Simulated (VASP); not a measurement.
# Ir (P6_3/mmc) in VASP: a series of runs, part 2 of 2

VASP 6.6.1. The steps go on from the part before.

**4. Relaxation of cell and atoms, PBEsol**

This run uses another cell than the first one, of 15.31 Å³/atom, 1.088 times its volume.

INCAR reads:

```
PREC = Accurate
ENCUT = 600
EDIFF = 1E-6
ISMEAR = 0
SIGMA = 0.1
LREAL = F
LASPH = T
NELM = 100
ALGO = Normal
ISIF = 3
LWAVE = F
LCHARG = F
GGA = PS
IBRION = 2
NSW = 90
EDIFFG = -0.04
```

KPOINTS reads:

```
Automatic mesh
0
Gamma
  9 9 2
```

POSCAR reads:

```
Ir
1.0
    2.7989532549      0.0000000000      0.0000000000
   -1.3994766274      2.4239646228      0.0000000000
    0.0000000000      0.0000000000      9.0271766845
Ir
4
Direct
    0.0000000000      0.0000000000      0.0000000000
    0.0000000000      0.0000000000      0.5000000000
    0.3333333333      0.6666666667      0.7500000000
    0.6666666667      0.3333333333      0.2500000000
```

Potentials or basis: VASP PAW PBE potentials, release 64 (Ir).

Started as:

```bash
> cat potpaw_PBE.64/Ir/POTCAR > POTCAR
> mpirun -np 1 vasp_std > vasp.out
```

OUTCAR:

```text
PREC = Accurate
   ENCUT = 600
   EDIFF = 1E-6
   ISMEAR = 0
   LREAL = F
   LASPH = T
   NELM = 100
   ISIF = 3
   GGA = PS
   IBRION = 2
   NSW = 90
   EDIFFG = -0.04

 ion  position               nearest neighbor table
   1  0.000  0.000  0.000-   3 2.78   4 2.78   4 2.78   3 2.78   4 2.78   3 2.78
   2  0.000  0.000  0.500-   3 2.78   4 2.78   4 2.78   3 2.78   4 2.78   3 2.78
   3  0.333  0.667  0.750-   1 2.78   2 2.78   1 2.78   2 2.78   1 2.78   2 2.78
   4  0.667  0.333  0.250-   1 2.78   2 2.78   1 2.78   2 2.78   1 2.78   2 2.78

  LATTYP: Found a hexagonal cell.
 ALAT       =     2.7989532549
 C/A-ratio  =     3.2251973729

  Lattice vectors:

 A1 = (   2.7989532549,   0.0000000000,   0.0000000000)
[... 900 lines left out ...]
  free  energy   TOTEN  =       -39.1208210448 eV

  energy  without entropy=      -39.1040627427  energy(sigma->0) =      -39.11244189

[... ionic steps 4 to 7 ...]

--------------------------------------- Ionic step        8  -------------------------------------------

 number of electron      36.0000001 magnetization

------------------------ aborting loop because EDIFF is reached ----------------------------------------
[... 71 lines left out ...]
--------------------------------------- Ionic step       10  -------------------------------------------

 number of electron      36.0000001 magnetization

 Free energy of the ion-electron system (eV)
  ---------------------------------------------------
  ext. energy  EPLUGINS =         0.00000000
  ---------------------------------------------------
  free energy    TOTEN  =       -39.12839353 eV

  energy without entropy =      -39.11133364  energy(sigma->0) =      -39.11986358

 E-fermi :  10.2576     XC(G=0): -14.1133

 val. band max:       10.2494886143   @ k =   0.3333   0.0000   0.0000
 cond. band min:      10.3268398469   @ k =   0.4444  -0.0000   0.0000
 fundamental gap:      0.0773512326
 Fermi energy:        10.2575854461

 k-point     1 :       0.0000    0.0000    0.0000
  band No.  band energies     occupation
      1      -0.9312      2.00000
      2       1.3148      2.00000
      3       1.3434      2.00000
      4       2.1429      2.00000
      5       5.8567      2.00000
      6       5.9086      2.00000
[... 620 lines left out ...]
  FREE ENERGIE OF THE ION-ELECTRON SYSTEM (eV)
  ---------------------------------------------------
  free  energy   TOTEN  =       -39.1283935296 eV

  energy  without entropy=      -39.1113336356  energy(sigma->0) =      -39.11986358

 reached required accuracy - stopping structural energy minimisation
```

CONTCAR:

```text
Ir
   1.00000000000000
     2.7198343858664216   -0.0000000000016294   -0.0000000000000000
    -1.3599171928860354    2.3554456722946830    0.0000000000000000
    -0.0000000000000000   -0.0000000000000000    8.8143137499034374
  Ir
     4
Direct
     0.0000000000000000    0.0000000000000000    0.0000000000000000
     0.0000000000000000    0.0000000000000000    0.5000000000000000
     0.3333333332999970    0.6666666667000030    0.7500000000000000
     0.6666666667000030    0.3333333332999970    0.2500000000000000

  0.00000000E+00  0.00000000E+00  0.00000000E+00
  0.00000000E+00  0.00000000E+00  0.00000000E+00
  0.00000000E+00  0.00000000E+00  0.00000000E+00
  0.00000000E+00  0.00000000E+00  0.00000000E+00
```

It took 1.7 min on 1 thread of Intel Xeon 6975P-C (Granite Rapids), shared host; peak memory 0.21 GiB.

Results:

| Item | Value |
| --- | --- |
| Free energy | -39.1284 eV |
| Relaxed volume | 14.12 Å³/atom |
| Relaxed cell | a = 2.720 Å, b = 2.720 Å, c = 8.814 Å, α = 90.00°, β = 90.00°, γ = 120.00° |
| Space group after relaxing (to 0.05 Å) | P6_3/mmc (No. 194) |
| Energy gained by relaxing | 103.5 meV/atom |
| Ionic steps | 10 |
| Pressure after relaxing | 0.0 GPa |

The path:
| step | energy change (eV) | largest force (eV/Å) | pressure (GPa) | volume (Å³) |
| --- | --- | --- | --- | --- |
| 1 | 0.0000 | 0.0000 | -25.49 | 61.25 |
| 2 | 7.5337 | 0.0000 | 235.91 | 42.09 |
| 3 | -0.4065 | 0.0000 | -3.83 | 57.04 |
| 4 | -0.4124 | 0.0000 | -1.45 | 56.69 |
| 5 | -0.4134 | 0.0000 | 0.01 | 56.47 |
| 6 | -0.4132 | 0.0000 | 0.65 | 56.38 |
| 7 | -0.4115 | 0.0000 | -2.08 | 56.77 |
| 8 | -0.4139 | 0.0000 | -0.31 | 56.52 |
| 9 | -0.4138 | 0.0000 | 0.47 | 56.40 |
| 10 | -0.4141 | 0.0000 | 0.01 | 56.47 |

Final structure:
```
Ir
1.0
     2.71983    0.00000    0.00000
    -1.35992    2.35545    0.00000
     0.00000    0.00000    8.81431
Ir
4
Cartesian
  0.0000 0.0000 0.0000
  0.0000 0.0000 4.4072
  0.0000 1.5703 6.6107
  1.3599 0.7851 2.2036
```

Levels at points of the mesh, in eV from the Fermi level:
```
           k point  band 16  band 17  band 18  band 19  band 20  band 21
(0.00, 0.00, 0.00)    -1.79    -1.79    -1.05    -1.05    -0.74    -0.30
(0.00, 0.00, 0.50)    -2.69    -1.37    -1.37    -1.37    -1.37     0.25
```

Caveat: the bands computed are all filled at some k points, so no gap is given; the PAW data sets were made with another functional, which shifts forces and pressure a little. The run has no spin-orbit coupling, so splittings on Ir are missing.

**5. Single point, PBEsol**

This run uses another cell than the first one, of 15.31 Å³/atom, 1.088 times its volume.

INCAR reads:

```
SYSTEM = Ir
PREC     = Accurate       ! precision mode
ENCUT    = 520            ! plane-wave cutoff, eV
EDIFF    = 1E-6           ! SCF threshold, eV
ISMEAR   = 0              ! smearing method
SIGMA    = 0.1            ! smearing width, eV
LREAL    = .FALSE.        ! projectors in reciprocal space
LASPH    = .TRUE.         ! aspherical terms in the spheres
NELM     = 100            ! most SCF steps
ALGO     = Normal         ! electronic algorithm
ISIF     = 2              ! what is computed and relaxed
LWAVE    = .FALSE.        ! write WAVECAR
LCHARG   = .FALSE.        ! write CHGCAR
GGA      = PS             ! functional
NBANDS   = 26             ! bands
```

KPOINTS reads:

```
regular mesh
0
G
  9 9 2
  0 0 0
```

POSCAR is that of step 4.

Started as:

```bash
> cat potpaw_PBE.64/Ir/POTCAR > POTCAR
> mpirun -np 1 vasp_std > vasp.out
```

Run time: 26 s. Hardware: 1 thread of Intel Xeon 6975P-C (Granite Rapids), shared host; peak memory 0.2 GiB.

The run converged. Its results:

```
Free energy            : -38.7143 eV
Pressure               : -25.6 GPa
Band gap on the k mesh : none (metal or under the smearing width)
```

Stress tensor (GPa, compression positive):
```
-26.03   0.00   0.00
  0.00 -26.03   0.00
  0.00   0.00 -24.63
```

Levels at points of the mesh, in eV from the Fermi level:
```tsv
k point	band 14	band 15	band 16	band 17	band 18	band 19	band 20	band 21	band 22	band 23
(0.00, 0.00, 0.00)	-2.89	-2.89	-1.61	-1.61	-0.95	-0.95	-0.49	-0.29	-0.29	0.65
(0.00, 0.00, 0.50)	-3.19	-2.36	-2.36	-1.23	-1.23	-1.23	-1.23	0.20	0.20	0.20
```

Caveat: so large a pressure means that the cell lies far from this level's equilibrium, or that cutoff or potentials fall short; the potentials were made for another functional, which shifts forces and pressure.

**6. The runs side by side**

| task | cell | k mesh | cutoff (eV) | gap on the mesh (eV) | pressure (GPa) |
| --- | --- | --- | --- | --- | --- |
| single point | P6_3/mmc, 14.08 Å³/atom | 21 × 21 × 6 | 520 | none | 1.0 |
| single point | P6_3/mmc, 14.08 Å³/atom | 9 × 9 × 2 | 520 | none | 1.0 |
| relaxation of cell and atoms | relaxed | 9 × 9 × 2 | 600 | - | 0.0 |
| single point | P6_3/mmc, 15.31 Å³/atom | 9 × 9 × 2 | 520 | none | -25.6 |

Alike in all rows: level PBEsol; potentials or basis VASP PAW PBE potentials, release 64 (Ir); no spin polarisation; smearing gaussian 0.1 eV.

Every run on the cell as given and a fine mesh finds a metal.

Caveats: the PAW data sets were made with another functional, which shifts forces and pressure a little (some runs); the bands computed are all filled at some k points, so no gap is given (some runs); so large a pressure means that the cell lies far from this level's equilibrium, or that cutoff or potentials fall short (some runs); the potentials were made for another functional, which shifts forces and pressure (some runs).

Absolute energies hang on the potentials; compare differences alone.

A second look at the settings:

The output of one of the VASP runs behind these results (Ir, PBEsol, 9×9×2 mesh) holds a warning:

```
Your highest band is occupied at some k-points! Unless you are
performing a calculation for an insulator or semiconductor, without
unoccupied bands, you have included TOO FEW BANDS!! Please increase
the parameter NBANDS in file INCAR to ensure that the highest band
is unoccupied at all k-points. It is always recommended to include
a few unoccupied bands to accelerate the convergence of
molecular-dynamics runs (even for insulators or semiconductors),
since the presence of unoccupied bands improves wavefunction
prediction and helps to suppress 'band-crossings'.
```

With 22 bands the highest one wasn't always empty. A run without an empty band can't tell whether further states should be occupied, and if they should, its results are off.

So the calculation was run again with this line in the INCAR, and nothing else changed:

```
NBANDS = 31
```

The warning no longer appears.

|  | first run | second run |
| --- | --- | --- |
| energy per atom, σ → 0 (eV) | -9.7800 | -9.7800 |
| relaxed volume per atom (Å³) | 14.12 | 14.12 |
| relaxed length of the first cell vector (Å) | 2.720 | 2.720 |
| relaxed length of the third cell vector (Å) | 8.814 | 8.814 |

Here the values hardly move, which could only be known by checking.

Both runs used VASP 6.6.1, the later one in a build with local bug fixes. The second took 5.3 min on one core of an Intel Xeon Platinum 8375C, on a shared host.
